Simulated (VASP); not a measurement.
# Sc (P6_3/mmc) in VASP: a series of runs, part 2 of 2

VASP 6.6.1. The steps go on from the part before.

### 4 Single point, LDA

The input, INCAR:

```
SYSTEM = Sc
PREC = Accurate
ENCUT = 500
EDIFF = 1E-6
ISMEAR = 0
SIGMA = 0.01
LREAL = .False.
LASPH = .True.
NELM = 120
ALGO = Normal
ISIF = 2
LWAVE = .False.
LCHARG = .False.
GGA = CA
NBANDS = 18
GGA_COMPAT = .False.
```

The input, KPOINTS:

```
regular mesh
0
Gamma
  11 11 6
  0 0 0
```

The input, POSCAR:

```
Sc
1.0
    3.2269060027      0.0000000000      0.0000000000
   -1.6134530014      2.7945825740      0.0000000000
    0.0000000000      0.0000000000      5.0094253455
Sc
2
Direct
    0.3333333333      0.6666666667      0.2500000000
    0.6666666667      0.3333333333      0.7500000000
```

Potentials or basis: VASP PAW LDA potentials, release 64 (Sc_sv).

Launch:

```sh
$ cat potpaw_LDA.64/Sc_sv/POTCAR > POTCAR
$ mpirun -np 1 vasp_std > vasp.out
```

OUTCAR:

```text
SYSTEM = Sc
   PREC = Accurate
   ENCUT = 500
   EDIFF = 1E-6
   ISMEAR = 0
   LREAL = .False.
   LASPH = .True.
   NELM = 120
   ISIF = 2
   GGA = CA

 ion  position               nearest neighbor table
   1  0.333  0.667  0.250-   2 3.12   2 3.12   2 3.12   2 3.12   2 3.12   2 3.12
   2  0.667  0.333  0.750-   1 3.12   1 3.12   1 3.12   1 3.12   1 3.12   1 3.12

  LATTYP: Found a hexagonal cell.
 ALAT       =     3.2269060027
 C/A-ratio  =     1.5523927072

  Lattice vectors:

 A1 = (   3.2269060027,   0.0000000000,   0.0000000000)
 A2 = (  -1.6134530014,   2.7945825740,   0.0000000000)
 A3 = (   0.0000000000,   0.0000000000,   5.0094253455)

Analysis of symmetry for initial positions (statically):
=====================================================================
 Subroutine PRICEL returns:
 Original cell was already a primitive cell.

 Routine SETGRP: Setting up the symmetry group for a
 hexagonal supercell.

 Subroutine GETGRP returns: Found 24 space group operations
 (whereof 12 operations were pure point group operations)
 out of a pool of 24 trial point group operations.

The static configuration has the point symmetry D_3d.
 The point group associated with its full space group is D_6h.

Analysis of symmetry for dynamics (positions and initial velocities):
=====================================================================
 Subroutine PRICEL returns:
 Original cell was already a primitive cell.

 Routine SETGRP: Setting up the symmetry group for a
 hexagonal supercell.

 Subroutine GETGRP returns: Found 24 space group operations
 (whereof 12 operations were pure point group operations)
 out of a pool of 24 trial point group operations.

The dynamic configuration has the point symmetry D_3d.
 The point group associated with its full space group is D_6h.

 Subroutine INISYM returns: Found 24 space group operations
 (whereof 12 operations are pure point group operations),
 and found     1 'primitive' translations

[... 109 lines left out ...]
   ISMEAR =     0;   SIGMA  =   0.01  broadening in eV -4-tet -1-fermi 0-gaus
   EFERMI_NEDOS =   21; number of points for ismear=-14 and -15
   IALGO  =     38    algorithm
   IMIX   =      4    mixing-type and parameters
     AMIX     =   0.40;   BMIX     =  1.00
     AMIX_MAG =   1.60;   BMIX_MAG =  1.00
  volume/ion in A,a.u.               =      22.59       152.43
  Fermi-wavevector in a.u.,A,eV,Ry     =   1.288008  2.433983 22.571595  1.658965
  Thomas-Fermi vector in A             =   2.419988
   LORBIT       =      0    0 simple, 1 ext, 2 COOP (PROOUT), +10 PAW based schemes
   GGA     = CA    functional components
   LHFCALC =     F    Hartree Fock is set to
   AEXX    =    0.0000 exact exchange contribution
   IVDW    =     0    specifies the selected vdW correction
   LEPSILON=     F    determine dielectric tensor
   LRPA    =     F    only Hartree local field effects (RPA)
 non-spin polarized calculation
 Gauss-broadening in eV      SIGMA  =   0.01
  energy-cutoff  :      500.00
  volume of cell :       45.17
 maximum number of plane-waves:      1160
 NGX is ok and might be reduce to    24
   NGX = 11   NGY = 11   NGZ = 19

 number of electron      22.0000000 magnetization

 Free energy of the ion-electron system (eV)
  ---------------------------------------------------
  ext. energy  EPLUGINS =         0.00000000
  ---------------------------------------------------
  free energy    TOTEN  =       -13.45102734 eV

  energy without entropy =      -13.45075214  energy(sigma->0) =      -13.45088974

 E-fermi :   4.0021     XC(G=0): -10.5085

 val. band max:        3.9908533215   @ k =   0.4545  -0.0000   0.3333
 cond. band min:       4.0033566896   @ k =   0.1818   0.0909   0.3333
 fundamental gap:      0.0125033681
 Fermi energy:         4.0020834845

 k-point     1 :       0.0000    0.0000    0.0000
  band No.  band energies     occupation
      1     -44.6181      2.00000
      2     -44.5078      2.00000
      3     -23.8788      2.00000
      4     -23.4091      2.00000
      5     -23.4091      2.00000
      6     -23.3172      2.00000
[... 481 lines left out ...]
      5     -23.5228      2.00000
      6     -23.4508      2.00000
[... 10 lines left out ...]
     17       6.8243      0.00000
     18       7.1068      0.00000

 [... further k-points ...]
[... 5 lines left out ...]
  --------------------------------------------------------------------------------------
  -------------------------------------------------------------------------------------
  Total       -0.0448169     -0.0448169     -0.0530895      0.0000000     -0.0000000      0.0000000
  in kB       -1.5895012     -1.5895012     -1.8829042      0.0000000     -0.0000000      0.0000000
  external PRESSURE =      -1.6873022 kB  Pullay stress =       0.0000000 kB

 VOLUME and BASIS-vectors are now :
 -----------------------------------------------------------------------------
  energy-cutoff  :      500.00
  volume of cell :       45.17
      direct lattice vectors                 reciprocal lattice vectors
     3.226906003  0.000000000  0.000000000     0.309894369  0.178917597  0.000000000
    -1.613453001  2.794582574  0.000000000     0.000000000  0.357835195  0.000000000
     0.000000000  0.000000000  5.009425346     0.000000000  0.000000000  0.199623696

 POSITION                                       TOTAL-FORCE (eV/Angst)
 -----------------------------------------------------------------------------------
     -0.00000      1.86306      1.25236         0.000000      0.000000      0.000000
      1.61345      0.93153      3.75707        -0.000000      0.000000      0.000000
 -----------------------------------------------------------------------------------
    total drift:                               -0.000000      0.000000     -0.000000

  FREE ENERGIE OF THE ION-ELECTRON SYSTEM (eV)
  ---------------------------------------------------
  free  energy   TOTEN  =       -13.4510273400 eV

  energy  without entropy=      -13.4507521379  energy(sigma->0) =      -13.45088974
```

OSZICAR:

```text
N       E                     dE             d eps       ncg     rms          rms(c)
DAV:   1     0.342588529648E+03    0.34259E+03   -0.10691E+04  2312   0.132E+03
DAV:   2     0.382773440497E+01   -0.33876E+03   -0.33207E+03  2856   0.553E+02
DAV:   3    -0.144037508699E+02   -0.18231E+02   -0.17475E+02  3740   0.164E+02
DAV:   4    -0.147380759602E+02   -0.33433E+00   -0.33098E+00  3580   0.201E+01
DAV:   5    -0.147420819300E+02   -0.40060E-02   -0.40003E-02  3908   0.237E+00    0.830E+00
DAV:   6    -0.136238653355E+02    0.11182E+01   -0.24657E+00  3060   0.185E+01    0.250E+00
DAV:   7    -0.134653379281E+02    0.15853E+00   -0.59829E-01  3174   0.819E+00    0.738E-01
DAV:   8    -0.134517109459E+02    0.13627E-01   -0.25619E-02  3164   0.216E+00    0.206E-01
DAV:   9    -0.134510034010E+02    0.70754E-03   -0.48189E-03  3374   0.735E-01    0.196E-02
DAV:  10    -0.134510268338E+02   -0.23433E-04   -0.82662E-05  3438   0.121E-01    0.367E-03
DAV:  11    -0.134510273400E+02   -0.50628E-06   -0.14194E-06  2448   0.134E-02
   1 F= -.13451027E+02 E0= -.13450890E+02  d E =-.275202E-03
```

Run time: 24 s. Hardware: 1 thread of Intel Xeon 6975P-C (Granite Rapids), shared host; peak memory 0.16 GiB.

Results:

```
Free energy            : -13.4510 eV
Pressure               : -0.2 GPa
Band gap on the k mesh : zero (band 11 reaches 5.00 eV, above the bottom of band 12 at 3.41 eV)
```

### 5 Single point, LDA

The input, INCAR:

```
PREC = Accurate ; ENCUT = 500
EDIFF = 1E-6 ; ISMEAR = 0
SIGMA = 0.03 ; LREAL = F
LASPH = T ; NELM = 120
ALGO = Normal ; ISIF = 2
LWAVE = F ; LCHARG = F
NBANDS = 18 ; GGA_COMPAT = F
```

The input, KPOINTS:

```
Automatic mesh
0
Gamma
  11 11 6
```

POSCAR is that of step 4.

Launch:

```sh
$ cat potpaw_LDA.64/Sc_sv/POTCAR > POTCAR
$ mpirun -np 1 vasp_std > vasp.out
```

Wall time 19 s (1 thread of Intel Xeon 6975P-C (Granite Rapids), shared host); peak memory 0.16 GiB.

Results (log left out):

| Item | Value |
| --- | --- |
| Free energy | -13.4518 eV |
| Pressure | -0.2 GPa |
| Band gap on the k mesh | zero (band 11 reaches 5.00 eV, above the bottom of band 12 at 3.41 eV) |

Stress tensor (GPa, compression positive):
```
-0.14  0.00  0.00
 0.00 -0.14  0.00
 0.00  0.00 -0.27
```

Levels at points of the mesh, in eV from the Fermi level:
```csv
k point,band 8,band 9,band 10,band 11,band 12,band 13,band 14,band 15
"(0.00, 0.00, 0.00)",-27.27,-5.24,-1.78,0.94,1.61,1.61,1.94,2.13
"(0.00, 0.00, 0.50)",-27.36,-3.59,-3.59,1.00,1.00,1.51,1.51,1.51
```

### 6 Single point, LDA

The input, INCAR:

```
ALGO     = Normal         # electronic algorithm
EDIFF    = 1E-6           # SCF threshold, eV
ENCUT    = 500            # plane-wave cutoff, eV
GGA_COMPAT= False        
ISIF     = 2              # what is computed and relaxed
ISMEAR   = 0              # smearing method
LASPH    = True           # aspherical terms in the spheres
LCHARG   = True           # write CHGCAR
LELF     = True           # ELF
LREAL    = False          # projectors in reciprocal space
LVHAR    = True         
LWAVE    = False          # write WAVECAR
NBANDS   = 18             # bands
NELM     = 120            # most SCF steps
PREC     = Accurate       # precision mode
SIGMA    = 0.1            # smearing width, eV
```

The input, KPOINTS:

```
k-points
0
Gamma
  11 11 6
```

POSCAR is that of step 5.

Potentials or basis: VASP PAW LDA potentials, release 64 (Sc_sv).

Launch:

```sh
$ cat potpaw_LDA.64/Sc_sv/POTCAR > POTCAR
$ mpirun -np 1 vasp_std > vasp.out
```

Run time: 19 s. Hardware: 1 thread of Intel Xeon 6975P-C (Granite Rapids), shared host; peak memory 0.16 GiB.

It converged, with:

```
Free energy            : -13.4591 eV
Pressure               : -0.1 GPa
Band gap on the k mesh : zero (band 11 reaches 5.00 eV, above the bottom of band 12 at 3.41 eV)
```

Stress tensor (GPa, compression positive):
```
-0.02  0.00  0.00
 0.00 -0.02  0.00
 0.00  0.00 -0.41
```

Levels at points of the mesh, in eV from the Fermi level:
| k point | band 8 | band 9 | band 10 | band 11 | band 12 | band 13 | band 14 | band 15 |
| --- | --- | --- | --- | --- | --- | --- | --- | --- |
| (0.00, 0.00, 0.00) | -27.26 | -5.23 | -1.76 | 0.95 | 1.63 | 1.63 | 1.95 | 2.14 |
| (0.00, 0.00, 0.50) | -27.34 | -3.57 | -3.57 | 1.02 | 1.02 | 1.53 | 1.53 | 1.53 |

### 7 Summary

```tsv
smearing	gap on the mesh (eV)	pressure (GPa)
fermi-dirac 0.6 eV	none	4.3
fermi-dirac 1 eV	none	8.6
gaussian 0.01 eV	none	-0.2
gaussian 0.03 eV	none	-0.2
gaussian 0.1 eV	none	-0.1
```

Alike in all rows: task single point; level LDA; potentials or basis VASP PAW LDA potentials, release 64 (Sc_sv); no spin polarisation; cell as given; k mesh 11 × 11 × 6; cutoff (eV) 500.

Every run on the cell as given and a fine mesh finds a metal.

Absolute energies hang on the potentials; compare differences alone.

The «fundamental gap» in VASP's log is the distance between the sampled levels on either side of the Fermi energy, which even a metal has on a finite mesh.

Checking the settings:

There is a warning in the output of one of the VASP runs behind these results (Sc, LDA, 11×11×6 mesh; its input isn't in this part, but step 7 uses its results):

```
Your highest band is occupied at some k-points! Unless you are
performing a calculation for an insulator or semiconductor, without
unoccupied bands, you have included TOO FEW BANDS!! Please increase
the parameter NBANDS in file INCAR to ensure that the highest band
is unoccupied at all k-points. It is always recommended to include
a few unoccupied bands to accelerate the convergence of
molecular-dynamics runs (even for insulators or semiconductors),
since the presence of unoccupied bands improves wavefunction
prediction and helps to suppress 'band-crossings'.
```

With 18 bands the highest one wasn't always empty. A run without an empty band can't tell whether further states should be occupied, and if they should, its results are off.

The run was repeated with this line in the INCAR, and nothing else changed:

```
NBANDS = 26
```

The warning no longer appears.

|  | first run | second run |
| --- | --- | --- |
| energy per atom, σ → 0 (eV) | -6.9997 | -6.9797 |
| pressure (GPa) | 8.58 | 8.98 |

With the change the energy per atom rises by 0.0200 eV and the pressure rises by 0.40 GPa. As far as this setting goes, the second run's values are the better ones. The other settings and the input cell are as before, and weren't tested.

Both runs used VASP 6.6.1, the later one in a build with local bug fixes that don't change this comparison. The second took 25 s on one core of an Intel Xeon 6975P-C, on a shared host.
